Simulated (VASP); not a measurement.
The system is Ir.

```
Ir
1.0
     4.31125    0.00000    0.00000
    -2.15563    3.73365    0.00000
     0.00000    0.00000    4.75938
Ir
4
Cartesian
  0.0000 0.0000 1.1898
  0.0000 0.0000 3.5695
  0.0000 2.4891 3.5695
  2.1556 1.2446 1.1898
```

```yaml
Program: VASP 6.6.1
Task: relaxation of cell and atoms
Functional: PBE
Potentials_or_basis: VASP PAW PBE potentials, release 64 (Ir)
Cutoff: 600 eV
k_mesh: 6 × 6 × 4
Occupations: gaussian, width 0.1 eV
Spin: no spin polarisation
```

At the start: pressure 0.5 GPa; volume 19.15 Å³/atom.

Task: How do energy, volume and symmetry change on relaxing?

Result: Over 6 steps the energy falls by 10.9 meV/atom and the volume is 19.29 Å³/atom (+0.7 %); space group P6_3/mmc (No. 194, to 0.05 Å).

Step by step:
```csv
step,energy change (eV),largest force (eV/Å),pressure (GPa),volume (Å³)
1,0.0000,0.0000,0.47,76.61
2,-0.0393,0.0000,0.42,77.18
3,-0.0437,0.0000,0.35,77.04
4,-0.0436,0.0000,0.34,77.03
5,-0.0430,0.0000,-0.77,77.46
6,-0.0438,0.0000,0.02,77.16
```

Final structure:
```
CELL_PARAMETERS angstrom
4.27251 0.00000 0.00000
-2.13625 3.70010 0.00000
0.00000 0.00000 4.88087
ATOMIC_POSITIONS crystal
Ir 0.00000 0.00000 0.25000
Ir 0.00000 0.00000 0.75000
Ir 0.33333 0.66667 0.75000
Ir 0.66667 0.33333 0.25000
```

The PBE cell relaxation behind this (4 atoms in its input) took 1.8 min on one MPI rank of Intel Xeon Platinum 8488C (Sapphire Rapids). The command was `mpirun -np 1 vasp_std > vasp.out`. The host was shared with other jobs, which can slow a run.

Follow-up:

The output of the VASP run above holds a warning:

```
Your highest band is occupied at some k-points! Unless you are
performing a calculation for an insulator or semiconductor, without
unoccupied bands, you have included TOO FEW BANDS!! Please increase
the parameter NBANDS in file INCAR to ensure that the highest band
is unoccupied at all k-points. It is always recommended to include
a few unoccupied bands to accelerate the convergence of
molecular-dynamics runs (even for insulators or semiconductors),
since the presence of unoccupied bands improves wavefunction
prediction and helps to suppress 'band-crossings'.
```

With 22 bands the highest one wasn't always empty. A run without an empty band can't tell whether further states should be occupied, and if they should, its results are off.

So the calculation was run again with this line in the INCAR, and nothing else changed:

```
NBANDS = 31
```

The warning no longer appears.

|  | first run | second run |
| --- | --- | --- |
| relaxed volume per atom (Å³) | 19.29 | 19.29 |
| relaxed length of the first cell vector (Å) | 4.273 | 4.272 |
| relaxed length of the third cell vector (Å) | 4.881 | 4.881 |

Here the values hardly move, which could only be known by checking.

Both runs used VASP 6.6.1, the later one in a build with local bug fixes. The second took 134 s on one core of an Intel Xeon 6975P-C, on a shared host.
